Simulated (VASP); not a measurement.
# YTiO3 with r2SCAN: from relaxation to properties (continued)

What structure and properties does r2SCAN give YTiO3, and how near are they to the measured ones? The steps: full relaxation (r2SCAN), single point with fields (r2SCAN), band structure (r2SCAN), density of states (r2SCAN), volume scan with r2SCAN, fit for r2SCAN, independent-particle dielectric function (r2SCAN) and bands along the symmetry lines (TB-mBJ). The start is a cell from a database of measured crystal structures.

Calculated with VASP 6.6.1; r2SCAN, no spin polarisation; plane waves and PAW (Y_sv, Ti_sv, O), in the first sound run; inputs show where later runs differ.

Experimental background.

For YTiO3, orthorhombic perovskite (GdFeO3-type) (single crystal, ferromagnetic phase, 20 K), “Spin resolved electron density study of YTiO3 in its ferromagnetic phase: signature of orbital ordering” (2019, pmc:6760435) gives, by synchrotron single-crystal X-ray diffraction: lattice constant a (a, Pnma setting) 5.69 ± 0.0001 Å; lattice constant b (b, Pnma setting) 7.583 ± 0.002 Å; lattice constant c (c, Pnma setting) 5.318 ± 0.001 Å.

Most raw output is cut from this account.

## 3. Single point with fields (r2SCAN)

A single point on the relaxed cell gives a clean self-consistent state, with density, ELF and potential written out.

INCAR, as its differences from that of step 2:

```diff
@@ -14,7 +14,5 @@
 LWAVE = .FALSE.
-LCHARG = .FALSE.
-KPAR = 8
-IBRION = 2
-NSW = 60
-ISIF = 3
-EDIFFG = -0.01
+LCHARG = .TRUE.
+ISIF = 2
+LELF = .TRUE.
+LVHAR = .TRUE.
```

File POSCAR:

```
YTiO3
1.0
    5.6560818212      0.0000000000      0.0000000000
    0.0000000000      7.6276698289      0.0000000000
    0.0000000000      0.0000000000      5.3042975523
Y Ti O
4 4 12
Direct
    0.0736439628      0.2500000000      0.9804170604
    0.4263560372      0.7500000000      0.4804170604
    0.5736439628      0.2500000000      0.5195829396
    0.9263560372      0.7500000000      0.0195829396
    0.5000000000      0.0000000000      0.0000000000
    0.0000000000      0.0000000000      0.5000000000
    0.0000000000      0.5000000000      0.5000000000
    0.5000000000      0.5000000000      0.0000000000
    0.4624228370      0.2500000000      0.1111605575
    0.0375771630      0.7500000000      0.6111605575
    0.9624228370      0.2500000000      0.3888394425
    0.5375771630      0.7500000000      0.8888394425
    0.3018399079      0.0570166508      0.6897444605
    0.1981600921      0.9429833492      0.1897444605
    0.8018399079      0.4429833492      0.8102555395
    0.6981600921      0.5570166508      0.3102555395
    0.6981600921      0.9429833492      0.3102555395
    0.8018399079      0.0570166508      0.8102555395
    0.1981600921      0.5570166508      0.1897444605
    0.3018399079      0.4429833492      0.6897444605
```

KPOINTS is that of step 2.

Launch:

```bash
mpirun -np 8 vasp_std
```

Wall time 3.1 min (8 MPI ranks); peak memory 2.1 GiB.

This step gave:

| Quantity | Value |
| --- | --- |
| SCF cycles | 16 |
| bands | 104 |
| free energy (TOTEN) | -274.8670 eV |
| energy at zero smearing | -274.8579 eV |
| pressure | -0.01072 GPa |

Valence electrons inside each PAW sphere by angular momentum. Sphere charges, by row:

| atom | s (e) | p (e) | d (e) | f (e) | tot (e) |
| --- | --- | --- | --- | --- | --- |
| Y1 | 2.152 | 6.418 | 0.927 | 0.132 | 9.629 |
| Y2 | 2.152 | 6.418 | 0.927 | 0.132 | 9.629 |
| Y3 | 2.152 | 6.418 | 0.927 | 0.132 | 9.629 |
| Y4 | 2.152 | 6.418 | 0.927 | 0.132 | 9.629 |
| Ti5 | 2.184 | 6.229 | 1.857 | 0 | 10.27 |
| Ti6 | 2.184 | 6.229 | 1.857 | 0 | 10.27 |
| Ti7 | 2.184 | 6.229 | 1.857 | 0 | 10.27 |
| Ti8 | 2.184 | 6.229 | 1.857 | 0 | 10.27 |
| O9 | 1.566 | 3.551 | 0 | 0 | 5.118 |
| O10 | 1.566 | 3.551 | 0 | 0 | 5.118 |
| O11 | 1.566 | 3.551 | 0 | 0 | 5.118 |
| O12 | 1.566 | 3.551 | 0 | 0 | 5.118 |
| O13 | 1.562 | 3.525 | 0 | 0 | 5.086 |
| O14 | 1.562 | 3.525 | 0 | 0 | 5.086 |
| O15 | 1.562 | 3.525 | 0 | 0 | 5.086 |
| O16 | 1.562 | 3.525 | 0 | 0 | 5.086 |
| O17 | 1.562 | 3.525 | 0 | 0 | 5.086 |
| O18 | 1.562 | 3.525 | 0 | 0 | 5.086 |
| O19 | 1.562 | 3.525 | 0 | 0 | 5.086 |
| O20 | 1.562 | 3.525 | 0 | 0 | 5.086 |

Valence density in the ac plane at fractional y = 0.250, with atoms of Y and O within 0.2 Å of it. It is the smooth field of the valence electrons, not physical close to the nuclei.

Values in e/Å³, 15 rows by 16 columns, each cell a mean:
```
3.7 4.4 3.4 1.6 0.4 0.2 0.4 0.6 0.5 0.2 0.1 0.1 0.1 0.1 0.4 1.7
2.3 2.8 2.1 0.9 0.2 0.1 0.1 0.2 0.1 0.1 0.1 0.1 0.1 0.1 0.3 1.0
0.8 1.0 0.7 0.3 0.1 0.1 0.1 0.1 0.1 0.1 0.1 0.1 0.1 0.1 0.1 0.3
0.2 0.2 0.2 0.1 0.1 0.1 0.1 0.1 0.2 0.2 0.2 0.1 0.1 0.1 0.1 0.1
0.1 0.1 0.1 0.1 0.1 0.1 0.1 0.3 0.8 1.0 0.8 0.3 0.1 0.1 0.1 0.1
0.1 0.1 0.1 0.1 0.1 0.1 0.3 1.1 2.4 3.0 2.3 0.9 0.2 0.1 0.1 0.2
0.6 0.3 0.1 0.1 0.1 0.1 0.5 1.8 3.6 4.4 3.5 1.6 0.4 0.3 0.5 0.7
2.2 0.8 0.2 0.1 0.0 0.1 0.4 1.8 3.5 4.3 3.4 1.5 0.5 0.6 1.7 3.1
5.0 1.5 0.3 0.1 0.0 0.1 0.2 1.0 2.1 2.7 2.0 0.9 0.4 1.0 3.6 6.7
4.6 1.4 0.3 0.1 0.0 0.1 0.2 0.4 0.7 0.9 0.6 0.3 0.3 0.9 3.3 6.4
1.6 0.6 0.2 0.1 0.1 0.2 0.4 0.6 0.6 0.4 0.2 0.1 0.1 0.4 1.2 2.2
0.6 0.4 0.2 0.1 0.1 0.4 1.4 2.5 1.9 0.7 0.2 0.1 0.1 0.2 0.4 0.6
0.8 1.0 0.7 0.3 0.3 0.9 3.5 6.2 4.7 1.5 0.3 0.1 0.0 0.1 0.2 0.4
2.2 2.7 2.1 0.9 0.4 0.9 3.7 6.6 5.0 1.5 0.3 0.1 0.0 0.1 0.2 1.0
3.7 4.3 3.4 1.6 0.5 0.6 1.6 2.8 2.1 0.8 0.2 0.1 0.0 0.1 0.4 1.7
```
Columns run along a (5.7 Å), rows up along c (5.3 Å). Atoms in or near the plane, at fractional coordinates: Y at (0.07, 0.98), Y at (0.57, 0.52), O at (0.46, 0.11), O at (0.96, 0.39).

Electrostatic potential energy in the ac plane at fractional y = 0.250, with atoms of Y and O within 0.2 Å of it. With pseudopotentials it is smooth inside the atoms' cores, unlike the true potential.

Values in eV, 15 rows by 16 columns, each cell a mean:
```
-25 -27 -24 -19 -11  -3  -1  -1   0   1   1   1   0  -4 -11 -19
-21 -22 -20 -15  -8  -2   0   0   0   0   1   1   0  -2  -8 -16
-15 -16 -14 -10  -4  -1  -1  -1  -2  -2  -2   0   0  -1  -4 -10
 -7  -8  -7  -4  -1   0  -2  -5  -7  -8  -7  -4  -1  -1  -2  -4
 -2  -2  -2   0   0  -1  -5 -11 -15 -16 -14 -10  -4  -1  -1  -1
  0   0   1   1   0  -2  -9 -16 -21 -23 -21 -16  -9  -3   0   0
 -1   1   1   1   0  -4 -12 -19 -25 -27 -25 -18 -11  -4  -2  -3
-22  -3   1   1   0  -4 -12 -19 -24 -27 -24 -18 -10  -5 -15 -32
-48 -12   1   1   0  -3  -9 -16 -20 -22 -20 -15  -8  -7 -38 -50
-47 -11   0   1   1  -1  -4  -9 -13 -15 -14  -9  -4  -5 -36 -50
-15  -3  -1   0   1   0  -1  -4  -6  -6  -5  -3  -1  -1  -8 -23
 -7  -7  -6  -3  -1  -1 -11 -27 -19  -4  -1   0   1   0  -2  -5
-14 -15 -14  -9  -4  -4 -36 -50 -45 -12   0   1   0  -1  -4 -10
-21 -22 -20 -15  -8  -6 -39 -50 -46 -13   1   1   0  -3  -9 -16
-25 -27 -24 -18 -11  -4 -15 -31 -21  -2   1   1   0  -4 -12 -19
```
Columns run along a (5.7 Å; values clipped at the 3rd and 97th percentile), rows up along c (5.3 Å). Atoms in or near the plane, at fractional coordinates: Y at (0.07, 0.98), Y at (0.57, 0.52), O at (0.46, 0.11), O at (0.96, 0.39).

ELF in the ac plane at fractional y = 0.250, with atoms of Y and O within 0.2 Å of it. It is the smooth field of the valence electrons, not physical close to the nuclei.

Values, 15 rows by 16 columns, each cell a mean:
```
0.67 0.61 0.67 0.61 0.21 0.19 0.55 0.68 0.66 0.45 0.12 0.03 0.03 0.05 0.31 0.68
0.70 0.72 0.71 0.51 0.12 0.05 0.15 0.25 0.24 0.12 0.04 0.03 0.05 0.05 0.15 0.52
0.52 0.62 0.51 0.22 0.05 0.04 0.04 0.04 0.04 0.03 0.03 0.04 0.06 0.05 0.06 0.21
0.11 0.17 0.11 0.05 0.05 0.05 0.04 0.04 0.12 0.18 0.11 0.05 0.05 0.05 0.04 0.04
0.04 0.03 0.03 0.04 0.06 0.06 0.05 0.23 0.53 0.65 0.55 0.21 0.05 0.04 0.04 0.04
0.27 0.13 0.04 0.03 0.05 0.04 0.16 0.54 0.70 0.72 0.72 0.53 0.13 0.06 0.16 0.28
0.68 0.47 0.15 0.03 0.03 0.04 0.33 0.68 0.67 0.60 0.67 0.61 0.21 0.23 0.57 0.70
0.80 0.73 0.39 0.08 0.02 0.03 0.37 0.70 0.69 0.62 0.68 0.59 0.22 0.49 0.79 0.78
0.70 0.80 0.56 0.16 0.02 0.02 0.20 0.53 0.66 0.68 0.68 0.44 0.22 0.67 0.77 0.52
0.72 0.80 0.56 0.15 0.03 0.07 0.10 0.18 0.32 0.42 0.39 0.15 0.25 0.73 0.78 0.58
0.80 0.65 0.32 0.07 0.09 0.41 0.57 0.54 0.40 0.22 0.08 0.04 0.22 0.64 0.81 0.82
0.36 0.21 0.10 0.05 0.21 0.67 0.81 0.81 0.79 0.68 0.35 0.07 0.10 0.36 0.52 0.49
0.35 0.43 0.39 0.18 0.22 0.75 0.78 0.58 0.71 0.80 0.57 0.14 0.04 0.08 0.12 0.20
0.67 0.68 0.67 0.45 0.20 0.69 0.76 0.54 0.68 0.80 0.57 0.14 0.02 0.03 0.19 0.54
0.69 0.62 0.67 0.59 0.21 0.50 0.79 0.79 0.81 0.74 0.39 0.07 0.02 0.04 0.36 0.72
```
Columns run along a (5.7 Å), rows up along c (5.3 Å). Atoms in or near the plane, at fractional coordinates: Y at (0.07, 0.98), Y at (0.57, 0.52), O at (0.46, 0.11), O at (0.96, 0.39).

In this run the pressure is -0.01 GPa, small enough to go on.

## 4. Band structure (r2SCAN)

Levels along the symmetry lines show where the bands peak and cross; KPOINTS_OPT computes them in the converged potential.

File INCAR:

```
SYSTEM = YTiO3
PREC = Accurate
ENCUT = 520
EDIFF = 1E-06
NELM = 100
ISMEAR = 0
SIGMA = 0.05
LREAL = .FALSE.
ALGO = Normal
METAGGA = R2SCAN
LASPH = .TRUE.
NBANDS = 126
LORBIT = 11
LWAVE = .FALSE.
LCHARG = .FALSE.
KPAR = 8
```

POSCAR is that of step 3.

KPOINTS is that of step 3.

File KPOINTS_OPT:

```
Line mode
12
Line-mode
Reciprocal
  0.00000000   0.00000000   0.00000000 GAMMA
  0.00000000   0.00000000   0.50000000 X

  0.00000000   0.00000000   0.50000000 X
  0.50000000   0.00000000   0.50000000 S

  0.50000000   0.00000000   0.50000000 S
  0.50000000   0.00000000   0.00000000 Y

  0.50000000   0.00000000   0.00000000 Y
  0.00000000   0.00000000   0.00000000 GAMMA

  0.00000000   0.00000000   0.00000000 GAMMA
  0.00000000   0.50000000   0.00000000 Z

  0.00000000   0.50000000   0.00000000 Z
  0.00000000   0.50000000   0.50000000 U

  0.00000000   0.50000000   0.50000000 U
  0.50000000   0.50000000   0.50000000 R

  0.50000000   0.50000000   0.50000000 R
  0.50000000   0.50000000   0.00000000 T

  0.50000000   0.50000000   0.00000000 T
  0.00000000   0.50000000   0.00000000 Z

  0.50000000   0.00000000   0.00000000 Y
  0.50000000   0.50000000   0.00000000 T

  0.00000000   0.50000000   0.50000000 U
  0.00000000   0.00000000   0.50000000 X

  0.50000000   0.00000000   0.50000000 S
  0.50000000   0.50000000   0.50000000 R
```

Launch:

```bash
mpirun -np 8 vasp_std
```

Elapsed: 14 min, on 8 MPI ranks; peak memory 9.5 GiB.

This step gave:

```yaml
bands: 126
pressure: -0.008592 GPa
```

Electronic bands along the path, in eV, zero at the Fermi level; # counts the bands kept:

| point | #35 | #36 | #37 | #38 | #39 | #40 | #41 | #42 |
| --- | --- | --- | --- | --- | --- | --- | --- | --- |
| Γ | -4.66 | -4.53 | -0.62 | -0.45 | -0.43 | -0.05 | 0.17 | 0.55 |
| 0.55 of the way | -4.87 | -4.69 | -0.41 | -0.29 | -0.15 | 0.16 | 0.29 | 0.47 |
| X | -4.92 | -4.92 | 0.00 | 0.00 | 0.05 | 0.05 | 0.35 | 0.35 |
| 0.55 of the way | -4.94 | -4.94 | -0.24 | -0.24 | 0.05 | 0.05 | 0.41 | 0.41 |
| S | -4.87 | -4.87 | -0.39 | -0.39 | 0.03 | 0.03 | 0.44 | 0.44 |
| 0.55 of the way | -4.95 | -4.95 | -0.25 | -0.25 | 0.16 | 0.16 | 0.44 | 0.44 |
| Y | -4.85 | -4.85 | -0.01 | -0.01 | 0.27 | 0.27 | 0.32 | 0.32 |
| 0.55 of the way | -4.80 | -4.63 | -0.42 | -0.25 | -0.16 | 0.13 | 0.26 | 0.45 |
| Γ | -4.66 | -4.53 | -0.62 | -0.45 | -0.43 | -0.05 | 0.17 | 0.55 |
| 0.55 of the way | -4.74 | -4.70 | -0.48 | -0.39 | -0.26 | -0.02 | 0.16 | 0.51 |
| Z | -4.76 | -4.76 | -0.36 | -0.36 | 0.02 | 0.02 | 0.16 | 0.16 |
| 0.55 of the way | -4.88 | -4.88 | -0.22 | -0.22 | 0.21 | 0.21 | 0.38 | 0.38 |
| U | -4.95 | -4.95 | 0.00 | 0.00 | 0.26 | 0.26 | 0.46 | 0.46 |
| 0.55 of the way | -4.98 | -4.98 | 0.00 | 0.00 | 0.07 | 0.07 | 0.57 | 0.57 |
| R | -5.05 | -5.05 | -0.04 | -0.04 | -0.04 | -0.04 | 0.60 | 0.60 |
| 0.55 of the way | -4.99 | -4.99 | 0.09 | 0.09 | 0.09 | 0.09 | 0.65 | 0.65 |
| T | -4.93 | -4.93 | 0.30 | 0.30 | 0.30 | 0.30 | 0.54 | 0.54 |
| 0.55 of the way | -4.84 | -4.84 | -0.08 | -0.08 | 0.14 | 0.14 | 0.22 | 0.22 |
| Z | -4.76 | -4.76 | -0.36 | -0.36 | 0.02 | 0.02 | 0.16 | 0.16 |
| jump to Y | -4.85 | -4.85 | -0.01 | -0.01 | 0.27 | 0.27 | 0.32 | 0.32 |
| 0.55 of the way | -4.87 | -4.87 | 0.09 | 0.09 | 0.34 | 0.34 | 0.42 | 0.42 |
| T | -4.93 | -4.93 | 0.30 | 0.30 | 0.30 | 0.30 | 0.54 | 0.54 |
| jump to U | -4.95 | -4.95 | 0.00 | 0.00 | 0.26 | 0.26 | 0.46 | 0.46 |
| 0.45 of the way | -4.92 | -4.92 | 0.00 | 0.00 | 0.14 | 0.14 | 0.44 | 0.44 |
| X | -4.92 | -4.92 | 0.00 | 0.00 | 0.05 | 0.05 | 0.35 | 0.35 |
| jump to S | -4.87 | -4.87 | -0.39 | -0.39 | 0.03 | 0.03 | 0.44 | 0.44 |

Of the projections kept (Y, Ti, O), the largest for each band there; the rest of the weight can lie on other orbitals:

| point | #35 | #36 | #37 | #38 | #39 | #40 | #41 | #42 |
| --- | --- | --- | --- | --- | --- | --- | --- | --- |
| Γ | O 0.91 | O 0.94 | Ti 0.89 | Ti 0.91 | Ti 0.91 | Ti 0.97 | Ti 0.81 | Ti 0.89 |
| X | O 0.89 | O 0.89 | Ti 0.79 | Ti 0.79 | Ti 0.74 | Ti 0.74 | Ti 0.90 | Ti 0.90 |
| S | O 0.92 | O 0.92 | Ti 0.93 | Ti 0.93 | Ti 0.73 | Ti 0.73 | Ti 0.86 | Ti 0.86 |
| Y | O 0.87 | O 0.87 | Ti 0.82 | Ti 0.82 | Ti 0.86 | Ti 0.86 | Ti 0.75 | Ti 0.75 |
| Γ | O 0.91 | O 0.94 | Ti 0.89 | Ti 0.91 | Ti 0.91 | Ti 0.97 | Ti 0.81 | Ti 0.89 |
| Z | O 0.91 | O 0.91 | Ti 0.92 | Ti 0.92 | Ti 0.83 | Ti 0.83 | Ti 0.84 | Ti 0.84 |

There is no gap at this level.

Of the bands kept, 4 cross the Fermi level on this path.

## 5. Density of states (r2SCAN)

Here the states are counted by energy and projected on the atoms. The mesh is finer than in the run before.

INCAR, as its differences from that of step 4:

```diff
@@ -5,3 +5,3 @@
 NELM = 100
-ISMEAR = 0
+ISMEAR = -5
 SIGMA = 0.05
@@ -16 +16,2 @@
 KPAR = 8
+NEDOS = 2001
```

POSCAR is that of step 4.

File KPOINTS:

```
Automatic mesh
0
Gamma
7 5 8
0 0 0
```

Launch:

```bash
mpirun -np 8 vasp_std
```

The job ended after 7.1 min (8 MPI ranks; peak memory 9.7 GiB; 56 min of CPU time).

With tetrahedra the forces and stress of a metal are not exact derivatives of the energy.

Numbers from this step:

- irreducible k-points: 60
- free energy (TOTEN): -274.8562 eV
- Fermi energy: 8.170 eV
- pressure: -0.01544 GPa
- DOS at the Fermi level: 10.68 states/eV/cell

The density of states has structure finer than the step of the table below, so its rows give means over 0.5 eV, whole bins alone (the curve runs from -12.0 to 0.79 eV). Peaks (eV: height): total -8.15: 25.1, -6.97: 26.8, -5.32: 24.9, -5.01: 28.4; Ti d -7.60: 2.85, 0.09: 12.9, 0.48: 10.9; O p -7.21: 13.1, -6.97: 14.8, -5.25: 16.7, -5.01: 19.7; Y d -8.15: 1.17, -7.21: 1.15, -6.97: 1.56, 0.09: 1.39; Y p -7.68: 0.918, -6.97: 0.799, -5.25: 0.861, -4.93: 1.02.

States under -12.0 eV and over 0.8 eV are left out. Table of density of states by energy, zero at the Fermi level; means over each step; 7 of 9 lines; values in states/eV/cell:

| energy (eV) | total | Ti d | O p | Y d | Y p | Ti p | O s |
| --- | --- | --- | --- | --- | --- | --- | --- |
| -9.0 | 7.3e-4 | 5.7e-5 | 3.2e-4 | 2.8e-5 | 2.3e-6 | 0 | 0 |
| -8.5 | 6.58 | 0.443 | 3.15 | 0.319 | 0.0867 | 0.0543 | 0.0145 |
| -8.0 | 16.9 | 1.20 | 8.38 | 0.791 | 0.406 | 0.205 | 0.0503 |
| -7.5 | 20.5 | 2.23 | 10.7 | 0.829 | 0.730 | 0.358 | 0.0420 |
| -7.0 | 22.8 | 1.89 | 12.6 | 1.24 | 0.690 | 0.580 | 0.0435 |
| -6.5 | 17.6 | 1.18 | 10.2 | 0.961 | 0.482 | 0.298 | 0.0478 |
| -6.0 | 16.5 | 0.646 | 10.1 | 0.848 | 0.401 | 0.235 | 0.0538 |
| -5.5 | 20.4 | 0.508 | 13.4 | 0.853 | 0.581 | 0.247 | 0.0406 |
| -5.0 | 21.5 | 0.366 | 14.9 | 0.492 | 0.737 | 0.248 | 0.0257 |
| -4.5 | 1.13 | 0.0125 | 0.819 | 0.0161 | 0.0319 | 0.0134 | 0.00105 |
| -4.0 | 0 | 0 | 0 | 0 | 0 | 0 | 0 |
| -3.5 | 0 | 0 | 0 | 0 | 0 | 0 | 0 |
| -3.0 | 0 | 0 | 0 | 0 | 0 | 0 | 0 |
| -2.5 | 0 | 0 | 0 | 0 | 0 | 0 | 0 |
| -2.0 | 0 | 0 | 0 | 0 | 0 | 0 | 0 |
| -1.5 | 0 | 0 | 0 | 0 | 0 | 0 | 0 |
| -1.0 | 0 | 0 | 0 | 0 | 0 | 0 | 0 |
| -0.5 | 2.57 | 1.89 | 0.109 | 0.139 | 0.0104 | 0.00211 | 0.00389 |
| 0.0 | 13.5 | 9.43 | 0.930 | 0.961 | 0.0929 | 0.0204 | 0.0274 |
| 0.5 | 14.7 | 10.9 | 1.17 | 0.687 | 0.0684 | 0.0269 | 0.0310 |

The finer mesh and the other smearing move the Fermi level by -0.00 eV from the 5×4×5 run, a small shift, which tests the Fermi level alone. Of the states within 0.3 eV of the Fermi level, the largest shares in the PAW spheres are Ti d 70 %, Y d 7 % and O p 7 %. The rest lies in smaller channels or between the spheres.

## Correction: an open shell run without spin

The ground-state single point of YTiO3 at r2SCAN, like the other runs here, doesn't set ISPIN = 2, so both spins are forced to be alike. But each Ti is trivalent here and keeps one d electron. Without moments those electrons fill bands in part here, and the cell comes out metallic. VASP doesn't warn of that.

Below, "first run" is the ground-state single point of YTiO3 at r2SCAN. The reruns are single points on the same cell, with spin, from two arrangements of starting moments. Changes from the first run's INCAR to the last run's:

```diff
-NELM = 100
+NELM = 400
-NBANDS = 102
+NBANDS = 112
-LELF = .TRUE.
+ISPIN = 2
+LMAXMIX = 4
+MAGMOM = 0 0 0 0 1 1 1 1 0 0 0 0 0 0 0 0 0 0 0 0
```

The runs side by side:

| run | ISPIN | energy less the first run's (meV/Ti) | largest moment on Ti (μB) | gap (eV) | wall time |
| --- | --- | --- | --- | --- | --- |
| first run | 1 | 0 | 0.00 | none | 3.1 min on 8 ranks |
| the same again | 1 | 0 | 0.00 | none | 4.3 min on 8 ranks |
| antiparallel start | 2 | -134 | 0.64 | 0.27 | 25 min on 8 ranks |
| parallel start | 2 | -183 | 0.82 | none | 14 min on 8 ranks |

The first run was on 8 MPI ranks of Intel Xeon 6975P-C (Granite Rapids), shared host. The later ones used another build of VASP 6.6.1, on AMD EPYC (Zen 3 and Zen 4) in virtual machines on shared hosts, so their times compare only roughly.

With moments the cell lies 183 meV lower for each Ti, so the first run's state isn't the ground state at this level. The lowest state still has no gap, as is common for a semilocal functional, which spreads d electrons too much. So both starts were also run with a picked Hubbard U of 3 eV on Ti 3d (38 min on 8 ranks, 2 runs). The parallel start then ends lowest, with 0.87 μB on Ti and a gap of 1.77 eV. So the metal above is a result of this level without spin or U, and no sure property of the material. Only these two arrangements were tried, and the structure wasn't relaxed with spin. All other results above describe the state without moments.

[end of part 1 of 2]

[Lines on the potential files, build, host, timing and source positions are cut from VASP's logs without a mark.]

[Logs are printed without paths, hosts, clocks, repeated set-up lines and the standing remarks that a program may print on its own settings, such as how far it seeks lower states.]

[Hosts, paths, dates, database ids (printed as entryN), source tags and the programs' standing remarks are cut or masked in the printed files.]

[In band tables of VASP the shares of atoms and orbitals are scaled to a sum of 1 inside the atoms' spheres.]
